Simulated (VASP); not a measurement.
Set up this calculation in VASP 6.6.1, as the native input.

* Task: G0W0 quasiparticle levels
* Functional: PBE
* Potentials or basis: VASP PAW PBE potentials, release 64 (Ba_sv_GW, Ti_sv_GW, O_GW)
* Cutoff: 500 eV
* k mesh: 4 × 4 × 4
* Occupations: gaussian, width 0.01 eV
* Spin: no spin polarisation
* GW scheme: G0W0
* GW iterations: 1
* Cutoff of the response function: 150
* Frequency points: 50
* Empty bands: 268
* Further INCAR settings: ALGO = EVGW0; EDIFF = 1e-08; NBANDS = 288

BaTiO3:

```
Ba Ti O
1.0
     4.00600    0.00000    0.00000
     0.00000    4.00600    0.00000
     0.00000    0.00000    4.00600
Ba Ti O
1 1 3
Direct
  0.50000 0.50000 0.50000
  0.00000 0.00000 0.00000
  0.00000 0.00000 0.50000
  0.00000 0.50000 0.00000
  0.50000 0.00000 0.00000
```

The input as run:

POSCAR

```
BaTiO3
1.0
    4.0060000000      0.0000000000      0.0000000000
    0.0000000000      4.0060000000      0.0000000000
    0.0000000000      0.0000000000      4.0060000000
Ba Ti O
1 1 3
Direct
    0.5000000000      0.5000000000      0.5000000000
    0.0000000000      0.0000000000      0.0000000000
    0.0000000000      0.0000000000      0.5000000000
    0.0000000000      0.5000000000      0.0000000000
    0.5000000000      0.0000000000      0.0000000000
```

INCAR.step1

```
PREC = Accurate ; ENCUT = 500
EDIFF = 1E-8 ; ISMEAR = 0
SIGMA = 0.01 ; LREAL = False
LASPH = True ; NELM = 100
ALGO = Normal ; LWAVE = True
LCHARG = False ; GGA = PE
KPAR = 4
```

INCAR.step2

```
PREC = Accurate ; ENCUT = 500
EDIFF = 1E-8 ; ISMEAR = 0
SIGMA = 0.01 ; LREAL = False
LASPH = True ; NELM = 1
ALGO = Exact ; LWAVE = True
LCHARG = False ; GGA = PE
NBANDS = 288 ; LOPTICS = True
ISTART = 1 ; KPAR = 4
```

INCAR.step3

```
PREC = Accurate ; ENCUT = 500
EDIFF = 1E-8 ; ISMEAR = 0
SIGMA = 0.01 ; LREAL = False
LASPH = True ; ALGO = EVGW0
LWAVE = False ; LCHARG = False
GGA = PE ; NELMGW = 1
NBANDS = 288 ; ENCUTGW = 150
NOMEGA = 50 ; PRECFOCK = Fast
ISTART = 1 ; NBANDSGW = 28
KPAR = 4
```

KPOINTS

```
regular mesh
0
Gamma
  4 4 4
```

Potentials or basis: VASP PAW PBE potentials, release 64 (Ba_sv_GW, Ti_sv_GW, O_GW).

Run with:

```console
$ cat potpaw_PBE.64/Ba_sv_GW/POTCAR potpaw_PBE.64/Ti_sv_GW/POTCAR potpaw_PBE.64/O_GW/POTCAR > POTCAR
$ cp INCAR.step1 INCAR
$ mpirun -np 4 vasp_std > vasp.out
$ cp INCAR.step2 INCAR
$ mpirun -np 4 vasp_std > vasp.out
$ cp INCAR.step3 INCAR
$ mpirun -np 4 vasp_std > vasp.out
```

It gave:

```yaml
Band_gap_on_the_k_mesh_mean-field_level: 1.78 eV, indirect (least direct gap 1.90 eV)
Quasiparticle_gap: 3.37 eV
Least_direct_quasiparticle_gap: 3.49 eV
```

Caveat: screening cutoff and mesh are small and nothing is extrapolated, so the quasiparticle values aren't converged; spin-orbit coupling is left out, which moves the levels of the heavy elements.

It took 5 min on 4 MPI ranks on Intel(R) Xeon(R) 6975P-C (Granite Rapids), with other jobs on the host, peak memory 0.85 GiB a rank.

A closer look at the VASP input:

There is a warning in the output of the VASP run above:

```
Automatic setting of frequency mesh for GW failed. Frequency mesh
properly not suitable for determining QP energies. Consider
increasing number of kpoints.
```

The frequency grid, with NOMEGA = 50 and OMEGAMAX left to VASP, is too coarse for a Kohn–Sham gap of 1.78 eV. The warning speaks of k-points, but it appears when OMEGAMAX/NOMEGA is more than about half the Kohn–Sham gap, and a denser frequency grid ends it on the same k mesh.

The run was repeated with these lines in the INCAR, and nothing else changed:

```
NOMEGA = 96
OMEGAMAX = 30
```

The warning no longer appears. A third run, with NOMEGA = 192, tests whether that is enough.

|  | first run | second run | third run |
| --- | --- | --- | --- |
| quasiparticle gap (eV) | 3.37 | 3.15 | 3.08 |
| least direct quasiparticle gap (eV) | 3.49 | 3.27 | 3.20 |

The coarse grid made the gap 0.22 eV wider than the second run's. Refining further moves it by only 0.07 eV, so about 3.08 eV is the value to keep from these settings. The k mesh, the bands and the response cutoff are unchanged, so this says nothing about their convergence.

All runs used VASP 6.6.1, the later ones in a build with local bug fixes that don't change this comparison. The second took 21 min on one core of an Intel Xeon 6975P-C, on a shared host.
